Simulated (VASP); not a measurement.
# Bi in VASP: vibrations by perturbation theory with PBE

Aim: the vibrations by perturbation theory of Bi with PBE.

All numbers are computed with VASP 6.6.1; they aren't measurements. Logs are shortened: lines on timing, memory, paths and dates and some standing lists are left out, and cuts for length are marked.

## 1. The cell of the first run

The cell holds a sheet with vacuum, 2 atoms: a = 4.298 Å, b = 4.298 Å, c = 27.260 Å, α = 90.00°, β = 90.00°, γ = 120.00°.

## 2. Vibrations by perturbation theory, PBE (zone-centre modes at biaxial strain -1.0 %)

Contents of INCAR:

```
SYSTEM = Bi
  PREC = Accurate
  ENCUT = 520
  EDIFF = 1E-8
  ISMEAR = 0
  SIGMA = 0.01
  LREAL = .False.
  LASPH = .True.
  NELM = 100
  ALGO = Normal
  ISIF = 2
  LWAVE = .False.
  LCHARG = .False.
  LDIPOL = .True.
  IDIPOL = 3
  DIPOL = 0.5 0.5 0.367
  GGA = PE
  NBANDS = 22
  IBRION = 8
  NSW = 1
```

Contents of KPOINTS:

```
Automatic mesh
0
Gamma
  9 9 1
  0 0 0
```

Contents of POSCAR:

```
Bi
1.0
    4.2976494936      0.0000000000      0.0000000000
   -2.1488247468      3.7218736380      0.0000000000
    0.0000000000      0.0000000000     27.2600000000
Bi
2
Direct
    0.3333333333      0.6666666667      0.3988176163
    0.6666666667      0.3333333333      0.3348580990
```

Potentials or basis: VASP PAW PBE potentials, release 64 (Bi_d).

On the command line:

```sh
cat potpaw_PBE.64/Bi_d/POTCAR > POTCAR
mpirun -np 1 vasp_std > vasp.out
```

OUTCAR:

```text
SYSTEM = Bi
   PREC = Accurate
   ENCUT = 520
   EDIFF = 1E-8
   ISMEAR = 0
   LREAL = .False.
   LASPH = .True.
   NELM = 100
   ISIF = 2
   GGA = PE
   IBRION = 8
   NSW = 1

 ion  position               nearest neighbor table
   1  0.333  0.667  0.399-   2 3.03   2 3.03   2 3.03
   2  0.667  0.333  0.335-   1 3.03   1 3.03   1 3.03

  LATTYP: Found a hexagonal cell.
 ALAT       =     4.2976494936
 C/A-ratio  =     6.3430021552

  Lattice vectors:

 A1 = (   4.2976494936,   0.0000000000,   0.0000000000)
 A2 = (  -2.1488247468,   3.7218736380,   0.0000000000)
 A3 = (   0.0000000000,   0.0000000000,  27.2600000000)

Analysis of symmetry for initial positions (statically):
=====================================================================
 Subroutine PRICEL returns:
 Original cell was already a primitive cell.

 Routine SETGRP: Setting up the symmetry group for a
 hexagonal supercell.

 Subroutine GETGRP returns: Found 12 space group operations
 (whereof  6 operations were pure point group operations)
 out of a pool of 24 trial point group operations.

The static configuration has the point symmetry C_3v.
 The point group associated with its full space group is D_3d.

Analysis of symmetry for dynamics (positions and initial velocities):
=====================================================================
 Subroutine PRICEL returns:
 Original cell was already a primitive cell.

 Routine SETGRP: Setting up the symmetry group for a
 hexagonal supercell.

 Subroutine GETGRP returns: Found 12 space group operations
 (whereof  6 operations were pure point group operations)
 out of a pool of 24 trial point group operations.

The dynamic configuration has the point symmetry C_3v.
 The point group associated with its full space group is D_3d.

 Subroutine INISYM returns: Found 12 space group operations
 (whereof  6 operations are pure point group operations),
 and found     1 'primitive' translations

[... 460 lines left out ...]
     4.297649494  0.000000000  0.000000000     0.232685332  0.134340939  0.000000000
    -2.148824747  3.721873638  0.000000000     0.000000000  0.268681878  0.000000000
     0.000000000  0.000000000 27.260000000     0.000000000  0.000000000  0.036683786

 POSITION                                       TOTAL-FORCE (eV/Angst)
 -----------------------------------------------------------------------------------
     -0.00000      2.48125     10.87177         0.000000     -0.000000      0.013501
      2.14882      1.24062      9.12823        -0.000000      0.000000     -0.013501
 -----------------------------------------------------------------------------------
    total drift:                               -0.000000      0.000000      0.000047

  FREE ENERGIE OF THE ION-ELECTRON SYSTEM (eV)
  ---------------------------------------------------
  free  energy   TOTEN  =        -7.5486653089 eV

  energy  without entropy=       -7.5486653089  energy(sigma->0) =       -7.54866531

[... ionic steps 2 to 3 ...]

--------------------------------------- Ionic step        4  -------------------------------------------

------------------------ aborting loop because EDIFF is reached ----------------------------------------

[... ionic steps 5 to 5 ...]

--------------------------------------- Ionic step        6  -------------------------------------------

 Free energy of the ion-electron system (eV)
  ---------------------------------------------------
  ---------------------------------------------------
  free energy    TOTEN  =        -0.35583952 eV

  energy without entropy =       -0.35583952

------------------------ aborting loop because EDIFF is reached ----------------------------------------

 INTERNAL STRAIN TENSOR  FOR ION    1  DIRECTION 3   (eV/Angst):
 -----------------------------------------------------------------------------
    -7.79771  0.00000 -0.00000
     0.00000 -7.79771  0.00000
     0.00000  0.00000-14.45375

 INTERNAL STRAIN TENSOR FOR ION    2 for displacements in x,y,z  (eV/Angst):
          X           Y           Z          XY          YZ          ZX
  --------------------------------------------------------------------------------
  x     0.00000     0.00000     0.00000     3.62874     0.00000     8.40249
  y     3.62874    -3.62874     0.00000     0.00000     8.10409     0.00000
  z     7.79771     7.79771    14.45375     0.00000    -0.00000     0.00000

 SECOND DERIVATIVES (NOT SYMMETRIZED)
 ------------------------------------
               1X          1Y          1Z          2X          2Y          2Z
  1X    -4.913773    0.000000    0.000000    4.913773    0.000000    0.000000
  1Y     0.000000   -4.913773    0.000000    0.000000    4.913773    0.000000
  1Z     0.000000    0.000000   -7.768064    0.000000    0.000000    7.768064
  2X     4.913773    0.000000    0.000000   -4.913773    0.000000    0.000000
  2Y     0.000000    4.913773    0.000000    0.000000   -4.913773    0.000000
  2Z     0.000000    0.000000    7.768064    0.000000    0.000000   -7.768064

 Eigenvectors and eigenvalues of the dynamical matrix
 ----------------------------------------------------

   1 f  =    4.262553 THz    26.782408 2PiTHz  142.183450 cm-1    17.628493 meV
             X         Y         Z           dx          dy          dz
     -0.000000  2.481249 10.871768     0.000000    0.000000   -0.707107
      2.148825  1.240625  9.128232     0.000000    0.000000    0.707107
[... 16 lines left out ...]
   5 f  =    0.000000 THz     0.000000 2PiTHz    0.000000 cm-1     0.000000 meV
             X         Y         Z           dx          dy          dz
     -0.000000  2.481249 10.871768     0.000000    0.000000    0.707107
      2.148825  1.240625  9.128232     0.000000    0.000000    0.707107

   6 f/i=    0.000000 THz     0.000000 2PiTHz    0.000002 cm-1     0.000000 meV
             X         Y         Z           dx          dy          dz
     -0.000000  2.481249 10.871768    -0.142530    0.692593    0.000000
      2.148825  1.240625  9.128232    -0.142530    0.692593    0.000000

--------------------------------------------------------------------------------------------------------

 ELASTIC MODULI CONTR FROM IONIC RELAXATION (kBar)
 Direction    XX          YY          ZZ          XY          YZ          ZX
 --------------------------------------------------------------------------------
 XX         -38.6083    -18.9150    -53.3123     -0.0000    -21.9906     -0.0000
 YY         -18.9150    -38.6083    -53.3123      0.0000     21.9906      0.0000
 ZZ         -53.3123    -53.3123    -98.8190     -0.0000     -0.0000     -0.0000
 XY          -0.0000      0.0000     -0.0000     -9.8466     -0.0000    -22.8003
 YZ         -21.9906     21.9906     -0.0000     -0.0000    -49.1118     -0.0000
 ZX          -0.0000      0.0000     -0.0000    -22.8003     -0.0000    -52.7951
 --------------------------------------------------------------------------------

 vacuum level on the upper side and lower side of the slab         1.664         1.664
```

Run time: 12 min. Hardware: 1 thread of AMD EPYC 9R45 (Zen 5), shared host; peak memory 1.1 GiB.

Results:

```yaml
Highest_phonon_frequency_at_Γ: 142 cm⁻¹
```

Phonon frequencies in cm⁻¹ (negative: imaginary):
```csv
q point,frequencies
"(0.000, 0.000, 0.000)",0 0 0 113 113 142
```

Caveat: the cell differs from its parent crystal (zone-centre modes at biaxial strain -1.0 %); spin-orbit coupling is left out, which moves the levels of the heavy elements.

Checking the settings:

A setting needs another look in the VASP run above. The input combines linear response with the dipole correction (LDIPOL). VASP 6.6.1 accepts that, but its response along the slab's normal is then wrong, which can show as a false mode. The response step should run without the correction, or use finite differences.

The run was repeated with LDIPOL, IDIPOL and DIPOL removed from the response step, and nothing else changed.

|  | first run | second run |
| --- | --- | --- |
| lowest mode of the calculated cell (cm⁻¹) | 0 | 0 |
| highest mode of the calculated cell (cm⁻¹) | 142 | 142 |

Here the values hardly move, which could only be known by checking.

Both runs used VASP 6.6.1, the later one in a build with local bug fixes that don't change this comparison. The second took 14 min on one core of an Intel Xeon 6975P-C, on a shared host.
